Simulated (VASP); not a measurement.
# Er: magnetic orders, part 2 of 2

Wanted: the lowest of several collinear orders of Er. The start is a cell from a database of measured crystal structures.

VASP 6.6.1, plane waves and PAW; the level of theory is named at each step.

So far. Step 2 (Magnetic order, start order fm, signs ++++): The largest moment at the end is 2.31 μB, and the cell's total moment is 9.08 μB.

### Step 3. Magnetic order, start order AFM 1, signs ++--

This step: LDA, spin-polarised, from moments of both signs; plane waves and PAW (Er) (VASP 6.6.1).

INCAR reads:

```
SYSTEM = Er
PREC = Accurate
ENCUT = 420
EDIFF = 1E-06
NELM = 150
ISMEAR = 0
SIGMA = 0.1
LREAL = .FALSE.
ALGO = Normal
GGA = CA
NBANDS = 62
ISPIN = 2
MAGMOM = 3 3 -3 -3
LASPH = .TRUE.
LMAXMIX = 6
AMIX = 0.2
BMIX = 1E-04
AMIX_MAG = 0.8
BMIX_MAG = 1E-04
LORBIT = 11
LWAVE = .FALSE.
LCHARG = .TRUE.
```

POSCAR reads:

```
Er
1.0
    3.5588000000      0.0000000000      0.0000000000
   -1.7794000000      3.0820112070      0.0000000000
    0.0000000000      0.0000000000     11.1748000000
Er
4
Direct
    0.6666666667      0.3333333333      0.3750000000
    0.6666666667      0.3333333333      0.8750000000
    0.3333333333      0.6666666667      0.1250000000
    0.3333333333      0.6666666667      0.6250000000
```

KPOINTS reads:

```
Automatic mesh
0
Gamma
6 6 2
0 0 0
```

PAW data sets: Er (PBE family, release 64).

Run with:

```console
$ mpirun -np 1 vasp_std
```

Log:

```text
[banner, memory and clock lines left out]
running    1 mpi-ranks, on    1 nodes
[...]
[... a notice as in an earlier step ...]

 LDA part: xc-table for (Slater(with rela. corr.)+CA(PZ))
 , standard interpolation
 POSCAR, INCAR and KPOINTS ok, starting setup
[...]
entering main loop
       N       E                     dE             d eps       ncg     rms          rms(c)
DAV:   1     0.120276708193E+04    0.12028E+04   -0.16434E+04  4496   0.675E+03
DAV:   2     0.372469972429E+03   -0.83030E+03   -0.71106E+03  5952   0.142E+03
DAV:   3     0.579928471334E+02   -0.31448E+03   -0.29722E+03  6084   0.404E+02
DAV:   4    -0.224969080583E+01   -0.60243E+02   -0.57561E+02  5952   0.162E+02
[...]
DAV:   8    -0.756250077180E+02   -0.29420E+01   -0.21936E+02  3632   0.531E+02    0.337E+02
DAV:   9    -0.522489302405E+02    0.23376E+02   -0.35129E+01  5912   0.561E+01    0.958E+01
DAV:  10    -0.188560402176E+02    0.33393E+02   -0.19929E+02  4260   0.779E+01    0.774E+01
[... 130 further cycles ...]
DAV: 141    -0.300742054757E+02   -0.32085E+01   -0.10672E+00  4912   0.252E+01    0.575E+01
DAV: 142    -0.303108432702E+02   -0.23664E+00   -0.12955E-01  6736   0.320E+00    0.566E+01
DAV: 143    -0.304911685059E+02   -0.18033E+00   -0.20913E-02  6944   0.129E+00    0.565E+01
DAV: 144    -0.303331266848E+02    0.15804E+00   -0.11493E-02  5952   0.228E+00    0.545E+01
[...]
DAV: 148    -0.345345905737E+02   -0.33703E+01   -0.34205E-01  5240   0.163E+01    0.545E+01
DAV: 149    -0.345420614328E+02   -0.74709E-02   -0.80399E-02  6584   0.275E+00    0.551E+01
DAV: 150    -0.386271919780E+02   -0.40851E+01   -0.30657E-01  4480   0.167E+01
|                                                                             |
|           W    W    AA    RRRRR   N    N  II  N    N   GGGG   !!!           |
|           W    W   A  A   R    R  NN   N  II  NN   N  G    G  !!!           |
|           W    W  A    A  R    R  N N  N  II  N N  N  G       !!!           |
|           W WW W  AAAAAA  RRRRR   N  N N  II  N  N N  G  GGG   !            |
|           WW  WW  A    A  R   R   N   NN  II  N   NN  G    G                |
|           W    W  A    A  R    R  N    N  II  N    N   GGGG   !!!           |
|                                                                             |
|     The electronic self-consistency was not achieved in the given           |
|     number of steps (NELM). The forces and other quantities evaluated       |
|     might not be reliable so examine the results carefully. If you find     |
|     spurious results, we suggest increasing NELM, if you were close to      |
|     convergence or switching to a different ALGO or adjusting the           |
|     density mixing parameters otherwise.                                    |
|                                                                             |

   1 F= -.38627192E+02 E0= -.38559802E+02  d E =-.134781E+00  mag=    -0.0000
```

Run time: 13 min. Hardware: 1 MPI rank of Intel Xeon 6975P-C (Granite Rapids), shared host; peak memory 0.26 GiB.

OUTCAR, selected parts (step 3):

```text
 spin component 1
 k-point     1 :       0.0000    0.0000    0.0000
  band No.  band energies     occupation
    ...
     36       2.6638      1.00000
[... 26 lines left out ...]
  Total      223.6990499    223.6990499     43.0749798      0.0000000      0.0000000      0.0000000
  in kB     2924.1333046   2924.1333047    563.0644529      0.0000000      0.0000000      0.0000000
  external PRESSURE =    2137.1103541 kB  Pullay stress =       0.0000000 kB

 POSITION                                       TOTAL-FORCE (eV/Angst)
 -----------------------------------------------------------------------------------
      1.77940      1.02734      4.19055         0.000000     -0.000000     -0.000000
      1.77940      1.02734      9.77795         0.000000     -0.000000      0.000000
     -0.00000      2.05467      1.39685        -0.000000     -0.000000     -0.000000
     -0.00000      2.05467      6.98425        -0.000000      0.000000      0.000000
 -----------------------------------------------------------------------------------
    total drift:                               -0.000000      0.000000     -0.000000

  FREE ENERGIE OF THE ION-ELECTRON SYSTEM (eV)
  ---------------------------------------------------
  free  energy   TOTEN  =       -38.6271919780 eV

  energy  without entropy=      -38.4924113940  energy(sigma->0) =      -38.55980169

 magnetization (x)
# of ion       s       p       d       f       tot
--------------------------------------------------
    1        0.007  -0.021   0.097   3.631   3.713
    2        0.007  -0.021   0.097   3.631   3.713
    3       -0.007   0.021  -0.097  -3.631  -3.713
    4       -0.007   0.021  -0.097  -3.631  -3.713
--------------------------------------------------
tot          0.000   0.000  -0.000  -0.000  -0.000

[... 9 parts as in an earlier step ...]

[... 11 further parts left out ...]
[key lines of the parts left out:]
E-fermi :   3.1975
```

The electronic loop did not meet EDIFF within NELM cycles, so this run is left out of the comparison.

### Step 4. Magnetic order, start order AFM 2, signs +-+-

Changes to INCAR since step 3:

```diff
@@ -12,3 +12,3 @@
 ISPIN = 2
-MAGMOM = 3 3 -3 -3
+MAGMOM = 3 -3 3 -3
 LASPH = .TRUE.
@@ -21,2 +21,2 @@
 LWAVE = .FALSE.
-LCHARG = .TRUE.
+LCHARG = .FALSE.
```

POSCAR is that of step 3.

KPOINTS is that of step 3.

Run with:

```console
$ mpirun -np 1 vasp_std
```

Log:

```text
[... set-up lines as in an earlier step ...]
 entering main loop
       N       E                     dE             d eps       ncg     rms          rms(c)
DAV:   1     0.120512742717E+04    0.12051E+04   -0.16432E+04  4518   0.675E+03
DAV:   2     0.369780814927E+03   -0.83535E+03   -0.71780E+03  5912   0.144E+03
DAV:   3     0.579613060182E+02   -0.31182E+03   -0.29421E+03  6026   0.415E+02
DAV:   4    -0.217152402217E+01   -0.60133E+02   -0.57663E+02  5896   0.161E+02
[...]
DAV:  58    -0.212369835840E+02    0.31856E-05   -0.22309E-05  2416   0.155E-01    0.124E-02
DAV:  59    -0.212369878136E+02   -0.42296E-05   -0.55396E-06  3588   0.225E-02    0.784E-03
DAV:  60    -0.212369884338E+02   -0.62016E-06   -0.81271E-07  2216   0.177E-02
   1 F= -.21236988E+02 E0= -.21095100E+02  d E =-.283776E+00  mag=    -0.0000
```

Wall time 5.2 min (1 MPI rank); peak memory 0.24 GiB.

Parts of OUTCAR (step 4):

```text
  Total       -2.6459422     -2.6459422     -1.3020603      0.0000000      0.0000000      0.0000000
  in kB      -34.5870382    -34.5870382    -17.0201791      0.0000000      0.0000000      0.0000000
  external PRESSURE =     -28.7314185 kB  Pullay stress =       0.0000000 kB

 POSITION                                       TOTAL-FORCE (eV/Angst)
 -----------------------------------------------------------------------------------
      1.77940      1.02734      4.19055         0.000000      0.000000     -0.075532
      1.77940      1.02734      9.77795         0.000000      0.000000     -0.075532
     -0.00000      2.05467      1.39685        -0.000000     -0.000000      0.075532
     -0.00000      2.05467      6.98425        -0.000000      0.000000      0.075532
 -----------------------------------------------------------------------------------
    total drift:                               -0.000000      0.000000     -0.000000

  FREE ENERGIE OF THE ION-ELECTRON SYSTEM (eV)
  ---------------------------------------------------
  free  energy   TOTEN  =       -21.2369884338 eV

  energy  without entropy=      -20.9532119511  energy(sigma->0) =      -21.09510019

 magnetization (x)
# of ion       s       p       d       f       tot
--------------------------------------------------
    1        0.003  -0.019   0.010   2.355   2.349
    2       -0.003   0.019  -0.010  -2.355  -2.349
    3        0.003  -0.019   0.010   2.355   2.349
    4       -0.003   0.019  -0.010  -2.355  -2.349
--------------------------------------------------
tot          0.000   0.000   0.000   0.000   0.000

[... 2 parts as in an earlier step ...]

[... 1 further part left out ...]
[key lines of the parts left out:]
E-fermi :   2.0855
```

Spin moment in the PAW sphere by atom:

```tsv
atom	spin moment in the PAW sphere (μB)
Er1	2.35
Er2	-2.35
Er3	2.35
Er4	-2.35
```

The largest moment at the end is 2.35 μB, and the cell's total moment is 0.00 μB.

### Step 5. Magnetic order, start order ferri 3, signs +++-

Changes to INCAR since step 4:

```diff
@@ -12,3 +12,3 @@
 ISPIN = 2
-MAGMOM = 3 -3 3 -3
+MAGMOM = 3 3 3 -3
 LASPH = .TRUE.
```

POSCAR is that of step 4.

KPOINTS is that of step 4.

Run with:

```console
$ mpirun -np 1 vasp_std
```

Log:

```text
[... set-up lines as in an earlier step ...]
 entering main loop
       N       E                     dE             d eps       ncg     rms          rms(c)
DAV:   1     0.119928631597E+04    0.11993E+04   -0.16270E+04  4614   0.676E+03
DAV:   2     0.368494615638E+03   -0.83079E+03   -0.70833E+03  5976   0.144E+03
DAV:   3     0.572687449610E+02   -0.31123E+03   -0.29384E+03  6032   0.407E+02
DAV:   4    -0.247469720275E+01   -0.59743E+02   -0.56970E+02  5936   0.161E+02
[...]
DAV:   8    -0.539535421980E+03   -0.43606E+03   -0.22053E+03  5102   0.618E+02    0.832E+02
DAV:   9    -0.605834407495E+03   -0.66299E+02   -0.53270E+02  6938   0.206E+02    0.890E+02
DAV:  10    -0.674264346292E+03   -0.68430E+02   -0.18835E+02  6944   0.111E+02    0.935E+02
[... 130 further cycles ...]
DAV: 141    -0.469194759676E+02   -0.35336E+00   -0.62889E+01  4886   0.150E+02    0.309E+02
DAV: 142    -0.456775551501E+02    0.12419E+01   -0.60552E+00  6448   0.691E+01    0.347E+02
DAV: 143    -0.424143547557E+02    0.32632E+01   -0.39685E+00  6824   0.263E+01    0.353E+02
DAV: 144    -0.403586916642E+02    0.20557E+01   -0.95701E-01  6832   0.133E+01    0.348E+02
[...]
DAV: 148    -0.262868573224E+02    0.22665E+01   -0.16662E+01  6488   0.456E+01    0.228E+02
DAV: 149    -0.271276530467E+02   -0.84080E+00   -0.34165E+00  6808   0.247E+01    0.231E+02
DAV: 150    -0.297920834666E+02   -0.26644E+01   -0.39936E+00  6684   0.257E+01
 [... a notice as in an earlier step ...]

   1 F= -.29792083E+02 E0= -.29734841E+02  d E =-.114485E+00  mag=     4.7704
```

Wall time 17 min (1 MPI rank); peak memory 0.26 GiB.

OUTCAR, selected parts (step 5):

```text
 spin component 1
 k-point     1 :       0.0000    0.0000    0.0000
  band No.  band energies     occupation
    ...
     33       1.3027      1.00000
[... 12 lines left out ...]
  band No.  band energies     occupation
    ...
     35       2.5084      1.00000
     36       2.7962      0.99999
     37       3.0381      0.79728
     38       3.0720      0.63757
     39       3.0933      0.52021
     40       3.1038      0.46127
     41       3.3652      0.00007
     42       3.3701      0.00006
     43       3.5242      0.00000
     44       3.6778      0.00000
    ...

  Total     -140.3747526   -140.3747526   -410.8038960      0.0000000      0.0000000      0.0000000
  in kB    -1834.9406909  -1834.9406909  -5369.9171045      0.0000000      0.0000000      0.0000000
  external PRESSURE =   -3013.2661621 kB  Pullay stress =       0.0000000 kB

 POSITION                                       TOTAL-FORCE (eV/Angst)
 -----------------------------------------------------------------------------------
      1.77940      1.02734      4.19055         0.000000     -0.000000     -1.544476
      1.77940      1.02734      9.77795         0.000000     -0.000000      1.544476
     -0.00000      2.05467      1.39685        -0.000000      0.000000      0.000000
     -0.00000      2.05467      6.98425         0.000000      0.000000     -0.000000
 -----------------------------------------------------------------------------------
    total drift:                                0.001751     -0.001011      0.000000

  FREE ENERGIE OF THE ION-ELECTRON SYSTEM (eV)
  ---------------------------------------------------
  free  energy   TOTEN  =       -29.7920834666 eV

  energy  without entropy=      -29.6775982020  energy(sigma->0) =      -29.73484083

 magnetization (x)
# of ion       s       p       d       f       tot
--------------------------------------------------
    1       -0.004   0.002  -0.064  -3.715  -3.781
    2       -0.004   0.002  -0.064  -3.715  -3.781
    3        0.012  -0.042   0.329   0.170   0.470
    4        0.001   0.000  -0.023  -0.034  -0.057
--------------------------------------------------
tot          0.005  -0.037   0.178  -7.295  -7.149

[... 9 parts as in an earlier step ...]

[... 15 further parts left out ...]
[key lines of the parts left out:]
E-fermi :   3.0969
```

The electronic loop did not meet EDIFF within NELM cycles, so this run is left out of the comparison.

### Step 6. No spin polarisation

This step: LDA, no spin polarisation; plane waves and PAW (Er) (VASP 6.6.1).

A run without spin shows what magnetism as such gains.

INCAR reads:

```
SYSTEM = Er
PREC = Accurate
ENCUT = 420
EDIFF = 1E-06
NELM = 150
ISMEAR = 0
SIGMA = 0.1
LREAL = .FALSE.
ALGO = Normal
GGA = CA
NBANDS = 54
LASPH = .TRUE.
LORBIT = 11
LWAVE = .FALSE.
LCHARG = .FALSE.
AMIX = 0.2
BMIX = 1E-04
AMIX_MAG = 0.8
BMIX_MAG = 1E-04
```

POSCAR is that of step 5.

KPOINTS is that of step 5.

Run with:

```console
$ mpirun -np 1 vasp_std
```

Log:

```text
[... set-up lines as in an earlier step ...]
 entering main loop
       N       E                     dE             d eps       ncg     rms          rms(c)
DAV:   1     0.122145693981E+04    0.12215E+04   -0.18684E+04  1848   0.769E+03
DAV:   2     0.379152923848E+03   -0.84230E+03   -0.78073E+03  2512   0.155E+03
DAV:   3     0.600615489903E+02   -0.31909E+03   -0.30860E+03  2552   0.418E+02
DAV:   4     0.272758263771E+00   -0.59789E+02   -0.57936E+02  2542   0.172E+02
[...]
DAV:   8    -0.233021270072E+02    0.29664E+01   -0.16505E+02  1892   0.106E+02    0.743E+01
DAV:   9    -0.266339744504E+02   -0.33318E+01   -0.22349E+01  2976   0.601E+01    0.748E+01
DAV:  10    -0.262917537712E+02    0.34222E+00   -0.25754E+01  2860   0.866E+01    0.631E+01
[... 130 further cycles ...]
DAV: 141    -0.205238383659E+02    0.98812E+00   -0.51146E+00  1972   0.376E+01    0.478E+00
DAV: 142    -0.214859008770E+02   -0.96206E+00   -0.51537E+00  2036   0.440E+01    0.550E+00
DAV: 143    -0.205115768400E+02    0.97432E+00   -0.51051E+00  1972   0.374E+01    0.494E+00
DAV: 144    -0.214664991169E+02   -0.95492E+00   -0.50921E+00  2028   0.440E+01    0.566E+00
[...]
DAV: 148    -0.214104175279E+02   -0.94373E+00   -0.49195E+00  2036   0.443E+01    0.594E+00
DAV: 149    -0.204306665774E+02    0.97975E+00   -0.46568E+00  1988   0.369E+01    0.553E+00
DAV: 150    -0.213746689034E+02   -0.94400E+00   -0.47527E+00  2052   0.442E+01
 [... a notice as in an earlier step ...]

   1 F= -.21374669E+02 E0= -.21153882E+02  d E =-.441574E+00
```

Elapsed: 6.4 min, on 1 MPI rank; peak memory 0.2 GiB.

OUTCAR, selected parts (step 6):

```text
 k-point     1 :       0.0000    0.0000    0.0000
  band No.  band energies     occupation
    ...
     40       1.8367      1.96816
     41       1.8684      1.91045
     42       1.9167      1.68961
     43       1.9169      1.68865
     44       1.9711      1.19426
     45       2.0467      0.41061
     46       2.0506      0.37995
     47       2.0506      0.37988
     48       2.0546      0.34970
     49       3.7097      0.00000
    ...

  Total        3.4783953      3.4783953    -35.9022869      0.0000000      0.0000000      0.0000000
  in kB       45.4686401     45.4686401   -469.3049563      0.0000000      0.0000000      0.0000000
  external PRESSURE =    -126.1225587 kB  Pullay stress =       0.0000000 kB

 POSITION                                       TOTAL-FORCE (eV/Angst)
 -----------------------------------------------------------------------------------
      1.77940      1.02734      4.19055         0.000000     -0.000000     -0.000000
      1.77940      1.02734      9.77795         0.000000     -0.000000      0.000000
     -0.00000      2.05467      1.39685        -0.000000      0.000000      0.000000
     -0.00000      2.05467      6.98425        -0.000000      0.000000      0.000000
 -----------------------------------------------------------------------------------
    total drift:                               -0.000000      0.000000     -0.000000

  FREE ENERGIE OF THE ION-ELECTRON SYSTEM (eV)
  ---------------------------------------------------
  free  energy   TOTEN  =       -21.3746689034 eV

  energy  without entropy=      -20.9330950144  energy(sigma->0) =      -21.15388196

[... 8 parts as in an earlier step ...]

[... 11 further parts left out ...]
[key lines of the parts left out:]
E-fermi :   1.9885
```

The electronic loop did not meet EDIFF within NELM cycles, so this run is left out of the comparison.

### Step 7. Summary

This step: collinear magnetic orders, LDA; plane waves and PAW (VASP 6.6.1).

No new run; the numbers come from the runs before.

This step gave:

| Property | Result |
| --- | --- |
| mean moment in the lowest run | 2.349 μB |
| constant fitted for the nearest pairs | -9.523 meV |

Orders, by row:

```tsv
order	signs	energy above the lowest (meV/magnetic atom)	total moment (μB)	mean moment on carriers (μB)	gap on the mesh (eV)	signs at the end, of the atoms given a moment
fm	++++	28.57	9.083	2.31	0	++++
afm 2	+-+-	0	0	2.349	0	+-+-
```

E = E0 - sum over pairs, each once, of J e_i.e_j with unit vectors; J > 0 favours parallel moments; fitted to the orders that kept their signs. Exchange, by row:

```tsv
pair	distance, in the start or the relaxed cell (Å)	J (meV)
Er-Er	3.47	-9.523
```

### Step 8. Outcome

```yaml
mean_moment_in_the_lowest_run: 2.35 μB
constant_fitted_for_the_nearest_pairs: -9.52 meV
```

The 4f electrons of Er run in the valence without U or exact exchange, which tends to pin them at the Fermi level with wrong fillings; moments, orders and energies that hang on them are not reliable. The lowest run started as afm 2 and holds 2.35 μB on average over the atoms that were given a moment; the next state, from fm, lies 28.6 meV a magnetic atom higher. It ends with the signs +-+- and a net moment of 0.00 μB a cell: opposed moments that cancel. All states stand under about -2.9 GPa at this cell, which can move the order. The fit has as many unknowns as energies, so it is exact by construction; shells that turn over together are lumped into one constant, and others are left out. On this k mesh the moments and energy differences of a metal are not converged, and no denser mesh was tried, so the order found is tentative. The orders afm 1 and ferri 3 ran without a converged result and may lie lower. No other collinear orders were tried, and their comparison leaves spin-orbit coupling out.

### Mending the failed run

The single point in step 3 didn't reach self-consistency in the 150 steps that NELM allowed. Late in its longest cycle it stood at:

```text
DAV: 148    -0.345345905737E+02   -0.33703E+01   -0.34205E-01  5240   0.163E+01    0.545E+01
DAV: 149    -0.345420614328E+02   -0.74709E-02   -0.80399E-02  6584   0.275E+00    0.551E+01
DAV: 150    -0.386271919780E+02   -0.40851E+01   -0.30657E-01  4480   0.167E+01
```

VASP says so:

```text
|     The electronic self-consistency was not achieved in the given           |
|     number of steps (NELM). The forces and other quantities evaluated       |
|     might not be reliable so examine the results carefully. If you find     |
|     spurious results, we suggest increasing NELM, if you were close to      |
|     convergence or switching to a different ALGO or adjusting the           |
|     density mixing parameters otherwise.                                    |
```

The first run and the new tries:

| run | outcome | wall time |
| --- | --- | --- |
| first run | not converged after 150 cycles | 13 min |
| the same settings | not converged after 150 cycles | 7.5 min |
| more electronic steps | not converged after 400 cycles | 21 min |
| gentler mixing of the density and more electronic steps | converged after 35 cycles | 1.9 min |

The first run was on 1 MPI rank of Intel Xeon 6975P-C (Granite Rapids), shared host. The new runs used another build of VASP 6.6.1, on 4 MPI ranks of AMD EPYC (Zen 4) in a virtual machine, shared host. The input that worked differs from the first in these lines:

```diff
-NELM = 150
+NELM = 400
-AMIX = 0.2
+AMIX = 0.1
-BMIX = 1E-04
+BMIX = 1
-AMIX_MAG = 0.8
+AMIX_MAG = 0.4
-BMIX_MAG = 1E-04
+BMIX_MAG = 1
+KPAR = 4
+AMIN = 0.01
```

KPAR shares the k points among the ranks. Started by `mpirun -np 4 vasp_std`, it ends with:

```text
DAV:  33    -0.211947869924E+02   -0.10711E-04   -0.37493E-06  2846   0.427E-02    0.271E-02
DAV:  34    -0.211947852636E+02    0.17288E-05   -0.19910E-06  2278   0.342E-02    0.163E-02
DAV:  35    -0.211947844744E+02    0.78917E-06   -0.21392E-06  2644   0.153E-02
   1 F= -.21194784E+02 E0= -.21041721E+02  d E =-.306127E+00  mag=    -0.0000
```

Among its results: energy -21.0417 eV; no gap; pressure -2.72 GPa. The atoms that started with a large moment end with +2.37, +2.37, -2.37 and -2.37 μB. A cycle that is hard to converge can have several self-consistent states close together, and this doesn't show that it found the lowest.

Other runs above failed in the same way:

| run | what worked | outcome | wall time, on various hosts |
| --- | --- | --- | --- |
| LDA single point, MAGMOM 3 3 3 -3 (step 5) | more electronic steps | converged after 305 cycles; energy -21.1148 eV; no gap; pressure -2.73 GPa; moment of the cell 4.705 μB | 17 min (1 rank) → 17 min (4 ranks) |
| LDA single point (step 6) | direct minimisation of the orbitals in place of density mixing and more electronic steps | converged after 87 cycles; energy -17.9022 eV; no gap; pressure -3.19 GPa | 6.4 min (1 rank) → 57 s (4 ranks) |

[Lines on the potential files, build, host, timing and source positions are cut from VASP's logs without a mark.]

[Logs are printed without paths, hosts, clocks, repeated set-up lines and the standing remarks that a program may print on its own settings, such as how far it seeks lower states.]

[Hosts, paths, dates, database ids (printed as entryN), source tags and the programs' standing remarks are cut or masked in the printed files.]

[In band tables of VASP the shares of atoms and orbitals are scaled to a sum of 1 inside the atoms' spheres.]

[Runs that stopped without an error message from VASP are left out.]
